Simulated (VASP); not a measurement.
# KMgF3 (Pm-3m) in VASP: a series of runs

The runs below take KMgF3 through relaxation of cell and atoms, with LDA.

All numbers are computed with VASP 6.6.1; they aren't measurements. Logs are shortened: lines on timing, memory, paths and dates and some standing lists are left out, and cuts for length are marked.

## (1) The cell of the first run

Symmetry: Pm-3m, No. 221, cubic system. The conventional cell has a = 3.986 Å, b = 3.986 Å, c = 3.986 Å, α = 90.00°, β = 90.00°, γ = 90.00°. Within 3.7 Å of K (site symmetry m-3m) lie 12 F at 2.82 Å and 8 Mg at 3.45 Å. Mg (site symmetry m-3m) has 6 F at 1.99 Å within 2.6 Å. Within 2.6 Å of F (site symmetry 4/mmm) lie 2 Mg at 1.99 Å.

## (2) Relaxation of cell and atoms, LDA

Contents of INCAR:

```
PREC     = Accurate       # precision mode
ENCUT    = 750            # plane-wave cutoff, eV
EDIFF    = 1E-7           # SCF threshold, eV
ISMEAR   = 0              # smearing method
SIGMA    = 0.01           # smearing width, eV
LREAL    = False          # projectors in reciprocal space
LASPH    = True           # aspherical terms in the spheres
NELM     = 120            # most SCF steps
ALGO     = Normal         # electronic algorithm
ISIF     = 3              # what is computed and relaxed
LWAVE    = False          # write WAVECAR
LCHARG   = False          # write CHGCAR
IBRION   = 2              # ionic algorithm
NSW      = 100            # ionic steps
EDIFFG   = -0.02          # ionic threshold
GGA_COMPAT= False        
NELMIN   = 4
```

Contents of KPOINTS:

```
regular mesh
0
Gamma
  6 6 6
```

Contents of POSCAR:

```
KMgF3
1.0
    3.9859000000      0.0000000000      0.0000000000
    0.0000000000      3.9859000000      0.0000000000
    0.0000000000      0.0000000000      3.9859000000
K Mg F
1 1 3
Direct
    0.5000000000      0.5000000000      0.5000000000
    0.0000000000      0.0000000000      0.0000000000
    0.5000000000      0.0000000000      0.0000000000
    0.0000000000      0.5000000000      0.0000000000
    0.0000000000      0.0000000000      0.5000000000
```

Potentials or basis: VASP PAW LDA potentials, release 64 (K_sv, Mg_sv, F).

Launch:

```bash
cat potpaw_LDA.64/K_sv/POTCAR potpaw_LDA.64/Mg_sv/POTCAR potpaw_LDA.64/F/POTCAR > POTCAR
mpirun -np 1 vasp_std > vasp.out
```

OUTCAR:

```text
PREC = Accurate
   ENCUT = 750
   EDIFF = 1E-7
   ISMEAR = 0
   LREAL = False
   LASPH = True
   NELM = 120
   ISIF = 3
   IBRION = 2
   NSW = 100
   EDIFFG = -0.02
   NELMIN = 4

 ion  position               nearest neighbor table
   1  0.500  0.500  0.500-   3 2.82   4 2.82   5 2.82   3 2.82   4 2.82   3 2.82   5 2.82   3 2.82
                             4 2.82   5 2.82   4 2.82   5 2.82
   2  0.000  0.000  0.000-   3 1.99   4 1.99   5 1.99   5 1.99   4 1.99   3 1.99
   3  0.500  0.000  0.000-   2 1.99   2 1.99   1 2.82   1 2.82   1 2.82   1 2.82
   4  0.000  0.500  0.000-   2 1.99   2 1.99   1 2.82   1 2.82   1 2.82   1 2.82
   5  0.000  0.000  0.500-   2 1.99   2 1.99   1 2.82   1 2.82   1 2.82   1 2.82

  LATTYP: Found a simple cubic cell.
 ALAT       =     3.9859000000

  Lattice vectors:

 A1 = (   3.9859000000,   0.0000000000,   0.0000000000)
 A2 = (   0.0000000000,   3.9859000000,   0.0000000000)
 A3 = (   0.0000000000,   0.0000000000,   3.9859000000)

Analysis of symmetry for initial positions (statically):
=====================================================================
 Subroutine PRICEL returns:
 Original cell was already a primitive cell.

 Routine SETGRP: Setting up the symmetry group for a
 simple cubic supercell.

 Subroutine GETGRP returns: Found 48 space group operations
 (whereof 48 operations were pure point group operations)
 out of a pool of 48 trial point group operations.

The static configuration has the point symmetry O_h .

Analysis of symmetry for dynamics (positions and initial velocities):
=====================================================================
 Subroutine PRICEL returns:
 Original cell was already a primitive cell.

 Routine SETGRP: Setting up the symmetry group for a
 simple cubic supercell.

 Subroutine GETGRP returns: Found 48 space group operations
 (whereof 48 operations were pure point group operations)
 out of a pool of 48 trial point group operations.

The dynamic configuration has the point symmetry O_h .

 Subroutine INISYM returns: Found 48 space group operations
 (whereof 48 operations are pure point group operations),
 and found     1 'primitive' translations

----------------------------------------------------------------------------------------

                                     Primitive cell

  volume of cell :      63.3256

  direct lattice vectors                    reciprocal lattice vectors
     3.985900000  0.000000000  0.000000000     0.250884367  0.000000000  0.000000000
     0.000000000  3.985900000  0.000000000     0.000000000  0.250884367  0.000000000
     0.000000000  0.000000000  3.985900000     0.000000000  0.000000000  0.250884367

  length of vectors
     3.985900000  3.985900000  3.985900000     0.250884367  0.250884367  0.250884367

  position of ions in fractional coordinates (direct lattice)
     0.500000000  0.500000000  0.500000000
     0.000000000  0.000000000  0.000000000
     0.500000000  0.000000000  0.000000000
     0.000000000  0.500000000  0.000000000
     0.000000000  0.000000000  0.500000000

  ion indices of the primitive-cell ions
   primitive index   ion index
                 1           1
                 2           2
                 3           3
                 4           4
                 5           5

----------------------------------------------------------------------------------------

 KPOINTS: regular mesh

Automatic generation of k-mesh.
 Grid dimensions read from file:
 generate k-points for:    6    6    6

 Generating k-lattice:

  Cartesian coordinates                     Fractional coordinates (reciprocal lattice)
     0.041814061  0.000000000  0.000000000     0.166666667  0.000000000  0.000000000
     0.000000000  0.041814061  0.000000000     0.000000000  0.166666667  0.000000000
     0.000000000  0.000000000  0.041814061     0.000000000  0.000000000  0.166666667

  Length of vectors
     0.041814061  0.041814061  0.041814061

  Shift w.r.t. Gamma in fractional coordinates (k-lattice)
     0.000000000  0.000000000  0.000000000

 Subroutine IBZKPT returns following result:
 ===========================================

 Found     20 irreducible k-points:

 Following reciprocal coordinates:
            Coordinates               Weight
  0.000000  0.000000  0.000000      1.000000
  0.166667  0.000000  0.000000      6.000000
  0.333333  0.000000  0.000000      6.000000
  0.500000  0.000000  0.000000      3.000000
  0.166667  0.166667  0.000000     12.000000
  0.333333  0.166667  0.000000     24.000000
[... 12 lines left out ...]
  0.500000  0.500000  0.333333      6.000000
  0.500000  0.500000  0.500000      1.000000
   k-points           NKPTS =     20   k-points in BZ     NKDIM =     20   number of bands    NBANDS=     24
   number of dos      NEDOS =    301   number of ions     NIONS =      5
   total plane-waves  NPLWV =  46656
   dimension x,y,z NGX =    36 NGY =   36 NGZ =   36
   dimension x,y,z NGXF=    72 NGYF=   72 NGZF=   72
   ions per type =               1   1   3
   NGX,Y,Z   is equivalent  to a cutoff of  15.02, 15.02, 15.02 a.u.
   NGXF,Y,Z  is equivalent  to a cutoff of  30.03, 30.03, 30.03 a.u.
 SYSTEM =  unknown system
   PREC   = accura    normal or accurate (medium, high low for compatibility)
   ISTART =      0    job   : 0-new  1-cont  2-samecut
   ICHARG =      2    charge: 1-file 2-atom 10-const
   ISPIN  =      1    spin polarized calculation?
   LNONCOLLINEAR =      F non collinear calculations
   LSORBIT =      F    spin-orbit coupling
   LASPH  =      T    aspherical Exc in radial PAW
   ENCUT  =  750.0 eV  55.12 Ry    7.42 a.u.   8.90  8.90  8.90*2*pi/ulx,y,z
   NELM   =    120;   NELMIN=  4; NELMDL= -5     # of ELM steps
   EDIFF  = 0.1E-06   stopping-criterion for ELM
   LREAL  =      F    real-space projection
   EDIFFG = -.2E-01   stopping-criterion for IOM
   NSW    =    100    number of steps for IOM
   IBRION =      2    ionic relax: 0-MD 1-quasi-New 2-CG
   NFREE  =      1    steps in history (QN), initial steepest desc. (CG)
   ISIF   =      3    stress and relaxation
   ISYM   =      2    0-nonsym 1-usesym 2-fastsym
   POTIM  = 0.5000    time-step for ionic-motion
   TEBEG  =    0.0;   TEEND  =   0.0 temperature during run
   PSTRESS=    0.0 pullay stress
   NELECT =      40.0000    total number of electrons
   NUPDOWN=      -1.0000    fix difference up-down
   EMIN   =  10.00;   EMAX   =-10.00  energy-range for DOS
   EFERMI =   0.00;   METHOD = LEGACY
   ISMEAR =     0;   SIGMA  =   0.01  broadening in eV -4-tet -1-fermi 0-gaus
   EFERMI_NEDOS =   21; number of points for ismear=-14 and -15
   IALGO  =     38    algorithm
   IMIX   =      4    mixing-type and parameters
     AMIX     =   0.40;   BMIX     =  1.00
     AMIX_MAG =   1.60;   BMIX_MAG =  1.00
  volume/ion in A,a.u.               =      12.67        85.47
  Fermi-wavevector in a.u.,A,eV,Ry     =   1.404651  2.654405 26.844899  1.973044
  Thomas-Fermi vector in A             =   2.527191
   LORBIT       =      0    0 simple, 1 ext, 2 COOP (PROOUT), +10 PAW based schemes
   GGA     = CA    functional components
   LHFCALC =     F    Hartree Fock is set to
   AEXX    =    0.0000 exact exchange contribution
   IVDW    =     0    specifies the selected vdW correction
   LEPSILON=     F    determine dielectric tensor
   LRPA    =     F    only Hartree local field effects (RPA)
 conjugate gradient relaxation of ions
 non-spin polarized calculation
 Gauss-broadening in eV      SIGMA  =   0.01
  energy-cutoff  :      750.00
  volume of cell :       63.33
 maximum number of plane-waves:      3016
 NGX is ok and might be reduce to    36
   NGX = 17   NGY = 17   NGZ = 17

--------------------------------------- Ionic step        1  -------------------------------------------

 number of electron      40.0000012 magnetization

 Free energy of the ion-electron system (eV)
  ---------------------------------------------------
  ext. energy  EPLUGINS =         0.00000000
  ---------------------------------------------------
  free energy    TOTEN  =       -26.84332881 eV

  energy without entropy =      -26.84332881  energy(sigma->0) =      -26.84332881

------------------------ aborting loop because EDIFF is reached ----------------------------------------

  FORCE on cell =-STRESS in cart. coord.  units (eV):
  Direction    XX          YY          ZZ          XY          YZ          ZX
  --------------------------------------------------------------------------------------
  -------------------------------------------------------------------------------------
  Total       -1.7728382     -1.7728382     -1.7728382     -0.0000000     -0.0000000      0.0000000
  in kB      -44.8539286    -44.8539286    -44.8539286     -0.0000000     -0.0000000      0.0000000
  external PRESSURE =     -44.8539286 kB  Pullay stress =       0.0000000 kB
[... 24 lines left out ...]
  energy  without entropy=      -26.8433288094  energy(sigma->0) =      -26.84332881

--------------------------------------- Ionic step        2  -------------------------------------------

 number of electron      40.0000027 magnetization

 E-fermi :  -1.6171     XC(G=0): -10.7759

 val. band max:       -1.8214122544   @ k =   0.5000   0.5000   0.5000
 cond. band min:       5.5503681822   @ k =   0.0000   0.0000   0.0000
 fundamental gap:      7.3717804365
 Fermi energy:        -1.6171401252

 k-point     1 :       0.0000    0.0000    0.0000
  band No.  band energies     occupation
      1     -71.3391      2.00000
      2     -38.8531      2.00000
      3     -38.8531      2.00000
      4     -38.8531      2.00000
      5     -26.8948      2.00000
      6     -21.6782      2.00000
[... 565 lines left out ...]
  energy  without entropy=      -26.8942749370  energy(sigma->0) =      -26.89427494

--------------------------------------- Ionic step        3  -------------------------------------------

 number of electron      40.0000026 magnetization

 Free energy of the ion-electron system (eV)
  ---------------------------------------------------
  ext. energy  EPLUGINS =         0.00000000
  ---------------------------------------------------
  free energy    TOTEN  =       -26.89468409 eV

  energy without entropy =      -26.89468409  energy(sigma->0) =      -26.89468409

 E-fermi :  -1.5465     XC(G=0): -10.8032

 val. band max:       -1.7934052470   @ k =   0.5000   0.5000   0.5000
 cond. band min:       5.6204652987   @ k =   0.0000   0.0000   0.0000
 fundamental gap:      7.4138705457
 Fermi energy:        -1.5465052984

 k-point     1 :       0.0000    0.0000    0.0000
  band No.  band energies     occupation
      1     -71.2879      2.00000
      2     -38.8023      2.00000
      3     -38.8023      2.00000
      4     -38.8023      2.00000
      5     -26.8580      2.00000
      6     -21.6648      2.00000
[... 561 lines left out ...]
  FREE ENERGIE OF THE ION-ELECTRON SYSTEM (eV)
  ---------------------------------------------------
  free  energy   TOTEN  =       -26.8946840897 eV

  energy  without entropy=      -26.8946840897  energy(sigma->0) =      -26.89468409

 reached required accuracy - stopping structural energy minimisation
```

It took 94 s on 1 thread of Intel Xeon Platinum 8259CL at 2.50GHz (Skylake/Cascade Lake), shared host; peak memory 0.22 GiB.

Results:

| Quantity | Value |
| --- | --- |
| Free energy | -26.8947 eV |
| Relaxed volume | 11.96 Å³/atom |
| Relaxed cell | a = 3.911 Å, b = 3.911 Å, c = 3.911 Å, α = 90.00°, β = 90.00°, γ = 90.00° |
| Space group after relaxing (to 0.1 Å) | Pm-3m (No. 221) |
| Energy gained by relaxing | 10.3 meV/atom |
| Ionic steps | 3 |
| Pressure after relaxing | 0.0 GPa |
| Band gap on the k mesh | 7.41 eV (least direct gap 7.74 eV) |

Step by step:
| step | energy change (eV) | largest force (eV/Å) | pressure (GPa) | volume (Å³) |
| --- | --- | --- | --- | --- |
| 1 | 0.0000 | 0.0000 | -4.49 | 63.33 |
| 2 | -0.0509 | 0.0000 | -0.46 | 60.13 |
| 3 | -0.0514 | 0.0000 | 0.02 | 59.82 |

Final structure:
```yaml
crystal:
  lattice:
    - [3.91089, 0.00000, 0.00000]
    - [0.00000, 3.91089, 0.00000]
    - [0.00000, 0.00000, 3.91089]
  atoms:
    - { symbol: K, position: [0.50000, 0.50000, 0.50000] }
    - { symbol: Mg, position: [0.00000, 0.00000, 0.00000] }
    - { symbol: F, position: [0.50000, 0.00000, 0.00000] }
    - { symbol: F, position: [0.00000, 0.50000, 0.00000] }
    - { symbol: F, position: [0.00000, 0.00000, 0.50000] }
```

A k mesh can miss the band edges. As with any semilocal functional, this LDA gap is likely too small.

[end of part 1 of 2]
